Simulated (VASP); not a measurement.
SbW2:

```
Sb W
1.0
     0.00000    3.13301    3.13301
     3.13301    0.00000    3.13301
     3.13301    3.13301    0.00000
Sb W
1 2
Cartesian
  3.1330 3.1330 3.1330
  1.5665 1.5665 1.5665
  4.6995 4.6995 4.6995
```

The cell was built by a generator and needn't be a form met in nature.

| Item | Value |
| --- | --- |
| Program | VASP 6.6.1 |
| Task | relaxation of cell and atoms |
| Functional | vdW-DF-cx |
| Potentials or basis | VASP PAW PBE potentials, release 64 (Sb, W_sv) |
| Cutoff | 600 eV |
| k mesh | 7 × 7 × 7 |
| Occupations | fermi-dirac, width 0.05 eV |
| Spin | no spin polarisation |

At the start: pressure -4.0 GPa; volume 20.50 Å³/atom.

**Question.** How do energy, volume and symmetry change on relaxing?

**Answer.** Over 3 steps the energy falls by 5.9 meV/atom and the volume is 20.05 Å³/atom (-2.2 %); space group Fm-3m (No. 225, to 0.05 Å).

The path:
| step | energy change (eV) | largest force (eV/Å) | pressure (GPa) | volume (Å³) |
| --- | --- | --- | --- | --- |
| 1 | 0.0000 | 0.0000 | -4.02 | 61.51 |
| 2 | 0.0814 | 0.0000 | 10.69 | 57.04 |
| 3 | -0.0177 | 0.0000 | -0.12 | 60.15 |

Final structure:
```
Sb W
1.0
     0.00000    3.10990    3.10990
     3.10990    0.00000    3.10990
     3.10990    3.10990    0.00000
Sb W
1 2
Direct
  0.50000 0.50000 0.50000
  0.25000 0.25000 0.25000
  0.75000 0.75000 0.75000
```

Caveat: the PAW data sets were made with another functional, which shifts forces and pressure a little.

Time and hardware: the vdW-DF-cx cell relaxation behind this (3 atoms in its input) took 3.4 min of wall time on one MPI rank of Intel Xeon 6975P-C (Granite Rapids). The command was `mpirun -np 1 vasp_std > vasp.out`. The host was shared with other jobs, which can slow a run.

A second look at the settings:

There is a warning in the output of the VASP run above:

```
Your highest band is occupied at some k-points! Unless you are
performing a calculation for an insulator or semiconductor, without
unoccupied bands, you have included TOO FEW BANDS!! Please increase
the parameter NBANDS in file INCAR to ensure that the highest band
is unoccupied at all k-points. It is always recommended to include
a few unoccupied bands to accelerate the convergence of
molecular-dynamics runs (even for insulators or semiconductors),
since the presence of unoccupied bands improves wavefunction
prediction and helps to suppress 'band-crossings'.
```

With 20 bands the highest one wasn't always empty. A run without an empty band can't tell whether further states should be occupied, and if they should, its results are off.

So the calculation was run again with this line in the INCAR, all else as before:

```
NBANDS = 28
```

The warning no longer appears.

|  | first run | second run |
| --- | --- | --- |
| relaxed volume per atom (Å³) | 20.05 | 20.05 |

Here the values hardly move, which could only be known by checking.

Both runs used VASP 6.6.1, the later one in a build with local bug fixes. The second took 11 min on one core of an Intel Xeon 6975P-C, on a shared host.
